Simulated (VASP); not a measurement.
# Sn2AsSe (P4/mmm) in VASP: further runs, part 2 of 2

VASP 6.6.1.

**4. Relaxation of cell and atoms, PBE**

This run uses another cell than the first one, of 24.20 Å³/atom.

INCAR

```
ALGO = Normal
EDIFF = 1E-6
EDIFFG = -0.04
ENCUT = 600
GGA = PE
IBRION = 2
ISIF = 3
ISMEAR = 0
LASPH = True
LCHARG = False
LREAL = False
LWAVE = False
NELM = 100
NSW = 90
PREC = Accurate
SIGMA = 0.1
```

KPOINTS

```
k-points
0
Gamma
  4 4 6
```

POSCAR

```
Sn2AsSe
1.0
    5.2521024745      0.0000000000      0.0000000000
    0.0000000000      5.2521024745      0.0000000000
    0.0000000000      0.0000000000      3.5087423090
Sn As Se
2 1 1
Direct
    0.0000000000      0.5000000000      0.5000000000
    0.5000000000      0.0000000000      0.5000000000
    0.0000000000      0.0000000000      0.0000000000
    0.5000000000      0.5000000000      0.0000000000
```

Potentials or basis: VASP PAW PBE potentials, release 64 (Sn_d, As, Se).

Launch:

```bash
$ cat potpaw_PBE.64/Sn_d/POTCAR potpaw_PBE.64/As/POTCAR potpaw_PBE.64/Se/POTCAR > POTCAR
$ mpirun -np 1 vasp_std > vasp.out
```

OUTCAR:

```text
EDIFF = 1E-6
   EDIFFG = -0.04
   ENCUT = 600
   GGA = PE
   IBRION = 2
   ISIF = 3
   ISMEAR = 0
   LASPH = True
   LREAL = False
   NELM = 100
   NSW = 90
   PREC = Accurate

 ion  position               nearest neighbor table
   1  0.000  0.500  0.500-   3 3.16   4 3.16   3 3.16   4 3.16   3 3.16   3 3.16   4 3.16   4 3.16
                             2 3.71   2 3.71   2 3.71   2 3.71
   2  0.500  0.000  0.500-   3 3.16   4 3.16   3 3.16   4 3.16   4 3.16   4 3.16   3 3.16   3 3.16
                             1 3.71   1 3.71   1 3.71   1 3.71
   3  0.000  0.000  0.000-   1 3.16   2 3.16   1 3.16   2 3.16   1 3.16   1 3.16   2 3.16   2 3.16

   4  0.500  0.500  0.000-   1 3.16   2 3.16   1 3.16   2 3.16   2 3.16   2 3.16   1 3.16   1 3.16

  LATTYP: Found a simple tetragonal cell.
 ALAT       =     5.2521024745
 C/A-ratio  =     0.6680643278

  Lattice vectors:

 A1 = (   5.2521024745,   0.0000000000,   0.0000000000)
 A2 = (   0.0000000000,   5.2521024745,   0.0000000000)
 A3 = (   0.0000000000,   0.0000000000,   3.5087423090)

Analysis of symmetry for initial positions (statically):
=====================================================================
 Subroutine PRICEL returns:
 Original cell was already a primitive cell.

 Routine SETGRP: Setting up the symmetry group for a
 simple tetragonal supercell.

 Subroutine GETGRP returns: Found 16 space group operations
 (whereof 16 operations were pure point group operations)
 out of a pool of 16 trial point group operations.

The static configuration has the point symmetry D_4h.

Analysis of symmetry for dynamics (positions and initial velocities):
=====================================================================
 Subroutine PRICEL returns:
 Original cell was already a primitive cell.

 Routine SETGRP: Setting up the symmetry group for a
 simple tetragonal supercell.

 Subroutine GETGRP returns: Found 16 space group operations
 (whereof 16 operations were pure point group operations)
 out of a pool of 16 trial point group operations.

The dynamic configuration has the point symmetry D_4h.

 Subroutine INISYM returns: Found 16 space group operations
 (whereof 16 operations are pure point group operations),
 and found     1 'primitive' translations

----------------------------------------------------------------------------------------

                                     Primitive cell

  volume of cell :      96.7872

  direct lattice vectors                    reciprocal lattice vectors
     5.252102475  0.000000000  0.000000000     0.190399941  0.000000000  0.000000000
     0.000000000  5.252102475  0.000000000     0.000000000  0.190399941  0.000000000
     0.000000000  0.000000000  3.508742309     0.000000000  0.000000000  0.285002406

  length of vectors
     5.252102475  5.252102475  3.508742309     0.190399941  0.190399941  0.285002406

[... 115 lines left out ...]
 non-spin polarized calculation
 Gauss-broadening in eV      SIGMA  =   0.10
  energy-cutoff  :      600.00
  volume of cell :       96.79
 maximum number of plane-waves:      3283
 NGX is ok and might be reduce to    42

--------------------------------------- Ionic step        1  -------------------------------------------

 number of electron      39.0000005 magnetization

 Free energy of the ion-electron system (eV)
  ---------------------------------------------------
  ext. energy  EPLUGINS =         0.00000000
  ---------------------------------------------------
  free energy    TOTEN  =       -15.74762878 eV

  energy without entropy =      -15.73156640  energy(sigma->0) =      -15.73959759

------------------------ aborting loop because EDIFF is reached ----------------------------------------

  FORCE on cell =-STRESS in cart. coord.  units (eV):
  Direction    XX          YY          ZZ          XY          YZ          ZX
  --------------------------------------------------------------------------------------
  -------------------------------------------------------------------------------------
  Total       -0.4212955     -0.4212955     -0.2664969      0.0000000      0.0000000      0.0000000
  in kB       -6.9739621     -6.9739621     -4.4114859      0.0000000      0.0000000      0.0000000
  external PRESSURE =      -6.1198034 kB  Pullay stress =       0.0000000 kB

 VOLUME and BASIS-vectors are now :
 -----------------------------------------------------------------------------
  energy-cutoff  :      600.00
  volume of cell :       96.79
      direct lattice vectors                 reciprocal lattice vectors
     5.252102475  0.000000000  0.000000000     0.190399941  0.000000000  0.000000000
     0.000000000  5.252102475  0.000000000     0.000000000  0.190399941  0.000000000
     0.000000000  0.000000000  3.508742309     0.000000000  0.000000000  0.285002406

 POSITION                                       TOTAL-FORCE (eV/Angst)
 -----------------------------------------------------------------------------------
      0.00000      2.62605      1.75437         0.000000      0.000000      0.000000
      2.62605      0.00000      1.75437         0.000000      0.000000      0.000000
      0.00000      0.00000      0.00000         0.000000      0.000000      0.000000
      2.62605      2.62605      0.00000         0.000000      0.000000      0.000000
 -----------------------------------------------------------------------------------
    total drift:                                0.000000      0.000000      0.000000

  FREE ENERGIE OF THE ION-ELECTRON SYSTEM (eV)
  ---------------------------------------------------
  free  energy   TOTEN  =       -15.7476287850 eV

  energy  without entropy=      -15.7315663983  energy(sigma->0) =      -15.73959759

--------------------------------------- Ionic step        2  -------------------------------------------

 number of electron      38.9999995 magnetization

 Free energy of the ion-electron system (eV)
  ---------------------------------------------------
  ext. energy  EPLUGINS =         0.00000000
  ---------------------------------------------------
  free energy    TOTEN  =       -15.74982415 eV

  energy without entropy =      -15.73491211  energy(sigma->0) =      -15.74236813

 E-fermi :   6.8307     XC(G=0): -10.3811

 val. band max:        6.8041471312   @ k =   0.5000   0.5000   0.0000
 cond. band min:       6.8365643476   @ k =   0.0000   0.0000   0.3333
 fundamental gap:      0.0324172164
 Fermi energy:         6.8307256183

 k-point     1 :       0.0000    0.0000    0.0000
  band No.  band energies     occupation
      1     -14.8094      2.00000
      2     -14.7829      2.00000
      3     -14.7747      2.00000
      4     -14.7540      2.00000
      5     -14.7288      2.00000
      6     -14.7288      2.00000
[... 613 lines left out ...]
     22      11.0268      0.00000
     23      11.0268      0.00000

------------------------ aborting loop because EDIFF is reached ----------------------------------------

  FORCE on cell =-STRESS in cart. coord.  units (eV):
  Direction    XX          YY          ZZ          XY          YZ          ZX
  --------------------------------------------------------------------------------------
  -------------------------------------------------------------------------------------
  Total        0.0658166      0.0658166      0.0158701      0.0000000      0.0000000      0.0000000
  in kB        1.1042085      1.1042085      0.2662540      0.0000000      0.0000000      0.0000000
  external PRESSURE =       0.8248903 kB  Pullay stress =       0.0000000 kB

 VOLUME and BASIS-vectors are now :
 -----------------------------------------------------------------------------
  energy-cutoff  :      600.00
  volume of cell :       95.50
      direct lattice vectors                 reciprocal lattice vectors
     5.225415997  0.000000000  0.000000000     0.191372323  0.000000000  0.000000000
     0.000000000  5.225415997  0.000000000     0.000000000  0.191372323  0.000000000
     0.000000000  0.000000000  3.497464757     0.000000000 -0.000000000  0.285921394

 POSITION                                       TOTAL-FORCE (eV/Angst)
 -----------------------------------------------------------------------------------
      0.00000      2.61271      1.74873         0.000000      0.000000      0.000000
      2.61271      0.00000      1.74873         0.000000      0.000000      0.000000
      0.00000      0.00000      0.00000         0.000000      0.000000      0.000000
      2.61271      2.61271      0.00000         0.000000      0.000000      0.000000
 -----------------------------------------------------------------------------------
    total drift:                                0.000000      0.000000      0.000000

  FREE ENERGIE OF THE ION-ELECTRON SYSTEM (eV)
  ---------------------------------------------------
  free  energy   TOTEN  =       -15.7498241467 eV

  energy  without entropy=      -15.7349121115  energy(sigma->0) =      -15.74236813

 reached required accuracy - stopping structural energy minimisation
```

OSZICAR:

```text
N       E                     dE             d eps       ncg     rms          rms(c)
DAV:   1     0.339514515670E+03    0.33951E+03   -0.21181E+04  1125   0.242E+03
DAV:   2     0.258144675396E+02   -0.31370E+03   -0.31003E+03  1111   0.556E+02
DAV:   3    -0.142888874747E+02   -0.40103E+02   -0.39546E+02  1342   0.168E+02
DAV:   4    -0.160185676550E+02   -0.17297E+01   -0.17177E+01  1244   0.340E+01
[... 13 lines left out ...]
DAV:   3    -0.157502635381E+02    0.10962E-01   -0.34384E-02  1334   0.255E+00    0.107E-01
DAV:   4    -0.157499414133E+02    0.32212E-03   -0.12614E-03  1330   0.301E-01    0.493E-02
DAV:   5    -0.157498260567E+02    0.11536E-03   -0.95771E-05  1465   0.797E-02    0.162E-02
DAV:   6    -0.157498247024E+02    0.13543E-05   -0.19577E-05  1369   0.473E-02    0.586E-03
DAV:   7    -0.157498241467E+02    0.55568E-06   -0.14543E-06   744   0.122E-02
   2 F= -.15749824E+02 E0= -.15742368E+02  d E =-.219536E-02
```

CONTCAR:

```text
Sn2AsSe
   1.00000000000000
     5.2254159971439220    0.0000000000000000    0.0000000000000000
     0.0000000000000000    5.2254159971439220    0.0000000000000000
     0.0000000000000000    0.0000000000000000    3.4974647569527666
  Sn              As              Se
     2     1     1
Direct
     0.0000000000000000    0.5000000000000000    0.5000000000000000
     0.5000000000000000    0.0000000000000000    0.5000000000000000
     0.0000000000000000    0.0000000000000000    0.0000000000000000
     0.5000000000000000    0.5000000000000000    0.0000000000000000

  0.00000000E+00  0.00000000E+00  0.00000000E+00
  0.00000000E+00  0.00000000E+00  0.00000000E+00
  0.00000000E+00  0.00000000E+00  0.00000000E+00
  0.00000000E+00  0.00000000E+00  0.00000000E+00
```

Run time: 76 s. Hardware: 1 thread of Intel Xeon Platinum 8488C (Sapphire Rapids), shared host; peak memory 0.26 GiB.

Results:

| Quantity | Value |
| --- | --- |
| Free energy | -15.7498 eV |
| Relaxed volume | 23.87 Å³/atom |
| Relaxed cell | a = 5.225 Å, b = 5.225 Å, c = 3.497 Å, α = 90.00°, β = 90.00°, γ = 90.00° |
| Space group after relaxing (to 0.1 Å) | P4/mmm (No. 123) |
| Energy gained by relaxing | 0.5 meV/atom |
| Ionic steps | 2 |
| Pressure after relaxing | 0.1 GPa |

The path:
```csv
step,energy change (eV),largest force (eV/Å),pressure (GPa),volume (Å³)
1,0.0000,0.0000,-0.61,96.79
2,-0.0022,0.0000,0.08,95.50
```

Final structure:
```xyz
4
Lattice="5.2254 0.0000 0.0000 0.0000 5.2254 0.0000 0.0000 0.0000 3.4975" Properties=species:S:1:pos:R:3 pbc="T T T"
Sn    0.0000    2.6127    1.7487
Sn    2.6127    0.0000    1.7487
As    0.0000    0.0000    0.0000
Se    2.6127    2.6127    0.0000
```

Levels at points of the mesh, in eV from the Fermi level:
```
           k point  band 17  band 18  band 19  band 20  band 21  band 22
(0.00, 0.00, 0.00)    -1.96    -1.96    -1.21     0.89     3.92     4.48
(0.50, 0.00, 0.00)    -0.63    -0.39     0.39     0.48     1.75     1.83
(0.50, 0.50, 0.00)    -0.33    -0.03     0.74     0.99     1.22     1.22
(0.00, 0.00, 0.50)    -2.87    -1.56    -1.20    -1.20    -0.13    -0.11
(0.50, 0.00, 0.50)    -2.62    -2.25    -2.19    -1.33     0.19     0.26
(0.50, 0.50, 0.50)    -5.10    -4.99     0.22     0.22     4.04     4.20
```

Caveat: the highest band isn't always empty, so the run may have too few bands; spin-orbit coupling is left out, which moves the levels of the heavy elements.

**5. Single point, PBE**

This run uses another cell than the first one, of 23.91 Å³/atom.

INCAR

```
SYSTEM = Sn2AsSe
  PREC = Accurate
  ENCUT = 520
  EDIFF = 1E-6
  ISMEAR = 0
  SIGMA = 0.1
  LREAL = .FALSE.
  LASPH = .TRUE.
  NELM = 100
  ALGO = Normal
  ISIF = 2
  LWAVE = .FALSE.
  LCHARG = .TRUE.
  GGA = PE
  LELF = .TRUE.
  LVHAR = .TRUE.
  NBANDS = 28
```

KPOINTS

```
regular mesh
0
G
  10 10 14
  0 0 0
```

POSCAR

```
Sn2AsSe
1.0
    5.2004441535      0.0000000000      0.0000000000
    0.0000000000      5.2004441535      0.0000000000
    0.0000000000      0.0000000000      3.5358542727
Sn As Se
2 1 1
Direct
    0.0000000000      0.5000000000      0.5000000000
    0.5000000000      0.0000000000      0.5000000000
    0.0000000000      0.0000000000      0.0000000000
    0.5000000000      0.5000000000      0.0000000000
```

Launch:

```bash
$ cat potpaw_PBE.64/Sn_d/POTCAR potpaw_PBE.64/As/POTCAR potpaw_PBE.64/Se/POTCAR > POTCAR
$ mpirun -np 1 vasp_std > vasp.out
```

Wall time 4.7 min (1 thread of Intel Xeon Platinum 8488C (Sapphire Rapids), shared host); peak memory 0.53 GiB.

The run converged. Its results:

| Quantity | Value |
| --- | --- |
| Free energy | -15.7969 eV |
| Pressure | 0.0 GPa |
| Band gap on the k mesh | zero (an odd number of electrons rules out a gap without spin polarisation) |

Levels at points of the mesh, in eV from the Fermi level:
```csv
k point,band 16,band 17,band 18,band 19,band 20,band 21,band 22,band 23
"(0.00, 0.00, 0.00)",-5.11,-1.87,-1.87,-1.41,0.78,3.99,4.37,4.82
"(0.50, 0.00, 0.00)",-3.71,-0.82,-0.37,0.35,0.49,1.67,1.78,4.75
"(0.50, 0.50, 0.00)",-0.54,-0.51,-0.08,0.72,0.89,1.25,1.25,2.70
"(0.00, 0.00, 0.50)",-2.91,-2.91,-1.50,-1.24,-1.24,-0.07,-0.07,-0.04
"(0.50, 0.00, 0.50)",-3.37,-2.62,-2.30,-2.13,-1.30,0.18,0.23,2.31
"(0.50, 0.50, 0.50)",-5.13,-5.13,-4.97,0.25,0.25,4.03,4.31,4.31
```

Caveat: spin-orbit coupling is left out, which moves the levels of the heavy elements; an odd number of electrons without spin polarisation forces a metal; a magnetic or distorted state may lie lower.

**6. Summary**

| task | cell | k mesh | cutoff (eV) | gap on the mesh (eV) | pressure (GPa) | relaxed volume (Å³/atom) |
| --- | --- | --- | --- | --- | --- | --- |
| relaxation of cell and atoms | relaxed from a = 4.475, b = 4.475, c = 4.378 Å, 4 atoms | 4 × 4 × 4 | 500 | - | 0.0 | 24.17 |
| single point | a = 5.218, b = 5.218, c = 3.499 Å, 4 atoms | 4 × 4 × 6 | 520 | none | 0.2 | - |
| relaxation of cell and atoms | relaxed from a = 5.252, b = 5.252, c = 3.509 Å, 4 atoms | 4 × 4 × 6 | 600 | - | 0.1 | 23.87 |
| single point | a = 5.200, b = 5.200, c = 3.536 Å, 4 atoms | 10 × 10 × 14 | 520 | none | 0.0 | - |

Alike in all rows: level PBE; potentials or basis VASP PAW PBE potentials, release 64 (Sn_d, As, Se); no spin polarisation; smearing gaussian 0.1 eV.

Caveats: spin-orbit coupling is left out, which moves the levels of the heavy elements; the highest band isn't always empty, so the run may have too few bands (at least some runs); an odd number of electrons without spin polarisation forces a metal (at least some runs); a magnetic or distorted state may lie lower (at least some runs); a cell axis changed by over 15 % at a fixed basis, so the end point is rough (at least some runs).

Total energies depend on the potentials used, so only differences within one code and one set of settings carry meaning.

The gap in the log of VASP goes by the Fermi energy; the results here count the filled bands.

A second look at the settings:

There is a warning in the output of one of the VASP runs behind these results (Sn2AsSe, PBE, 4×4×4 mesh; its input isn't in this part, but step 6 uses its results):

```
Your highest band is occupied at some k-points! Unless you are
performing a calculation for an insulator or semiconductor, without
unoccupied bands, you have included TOO FEW BANDS!! Please increase
the parameter NBANDS in file INCAR to ensure that the highest band
is unoccupied at all k-points. It is always recommended to include
a few unoccupied bands to accelerate the convergence of
molecular-dynamics runs (even for insulators or semiconductors),
since the presence of unoccupied bands improves wavefunction
prediction and helps to suppress 'band-crossings'.
```

With 23 bands the highest one wasn't always empty. A run without an empty band can't tell whether further states should be occupied, and if they should, its results are off.

The run was repeated with this line in the INCAR, and nothing else changed:

```
NBANDS = 33
```

The warning no longer appears.

|  | first run | second run |
| --- | --- | --- |
| relaxed volume per atom (Å³) | 24.17 | 24.17 |

Here the values hardly move, which could only be known by checking.

Both runs used VASP 6.6.1, the later one in a build with local bug fixes. The second took 263 s on one core of an Intel Xeon 6975P-C, on a shared host.
